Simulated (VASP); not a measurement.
Input of a VASP 6.6.1 run:

Contents of INCAR:

```
SYSTEM = GaN
PREC = Accurate ; ENCUT = 520
EDIFF = 1E-8 ; ISMEAR = 0
SIGMA = 0.01 ; LREAL = .FALSE.
LASPH = .TRUE. ; NELM = 60
ALGO = Normal ; ISIF = 2
LWAVE = .FALSE. ; LCHARG = .FALSE.
METAGGA = R2SCAN ; LMIXTAU = .TRUE.
LCALCEPS = .TRUE. ; KPAR = 2
```

Contents of KPOINTS:

```
Automatic mesh
0
G
  9 9 4
  0 0 0
```

File POSCAR:

```
GaN
1.0
    3.1831500546      0.0000000000      0.0000000000
   -1.5915750273      2.7566888113      0.0000000000
    0.0000000000      0.0000000000      5.1836268250
Ga N
2 2
Direct
    0.3333333333      0.6666666667     -0.0008868441
    0.6666666667      0.3333333333      0.4991131559
    0.3333333333      0.6666666667      0.3758868441
    0.6666666667      0.3333333333      0.8758868441
```

Potentials or basis: VASP PAW PBE potentials, release 64 (Ga_d, N).

Launch:

```console
$ cat potpaw_PBE.64/Ga_d/POTCAR potpaw_PBE.64/N/POTCAR > POTCAR
$ mpirun -np 2 vasp_std > vasp.out
```

**Question.** Predict the electronic dielectric tensor (diagonal).

**Answer.** 5.31, 5.31, 5.45.

**Question.** Estimate the Born charges (mean of the diagonal).

**Answer.** Ga +2.67; N -2.67 e.

**Question.** Predict the band gap on the k mesh.

**Answer.** 2.34 eV.

Dipole moments of the cell (e·Å, modulo the quantum; the electronic one includes what the last applied field induces): ionic 0.000, 0.000, 40.100; electronic 0.000, 0.000, 5.176

Caveat: the PAW data sets were made with another functional, which shifts forces and pressure a little. r2SCAN opens gaps a little over a GGA but as a rule still falls short of measured ones.

Time and hardware: the VASP run behind this (4 atoms in its input) needed 38 min of wall time on 2 MPI ranks of Intel Xeon Platinum 8488C (Sapphire Rapids). The host was shared, so the time is rough.

Refining the calculation:

There is a warning in the output of the VASP run above:

```
One or more components of EFIELD_PEAD are too large for comfort. In
all probability, you are too near to the onset of Zener tunneling.
Possible SOLUTIONS:
) Choose a smaller electric field.
) Use a less dense grid of k-points.
```

The finite field is too strong for this gap and k mesh. Near the onset of Zener tunnelling the polarised state is no longer stable, and the response needn't be linear. A weaker field also needs a tight EDIFF, as the signal shrinks with it.

So the calculation was run again with this line in the INCAR, all else as before:

```
EFIELD_PEAD = 0.002 0.002 0.002
```

The warning no longer appears.

|  | first run | second run |
| --- | --- | --- |
| electronic dielectric constant, mean of the diagonal | 5.35 | 5.33 |
| largest Born charge in size, mean of the diagonal (e) | 2.67 | 2.72 |

With the change the largest Born charge rises by 0.05 e. The weaker field's signal is nearer the noise of the electronic convergence, so the difference is a guide to the uncertainty rather than a correction.

Both runs used VASP 6.6.1, the later one in a build with local bug fixes that don't change this comparison. The second took 24 min on one core of an Intel Xeon 6975P-C, on a shared host.
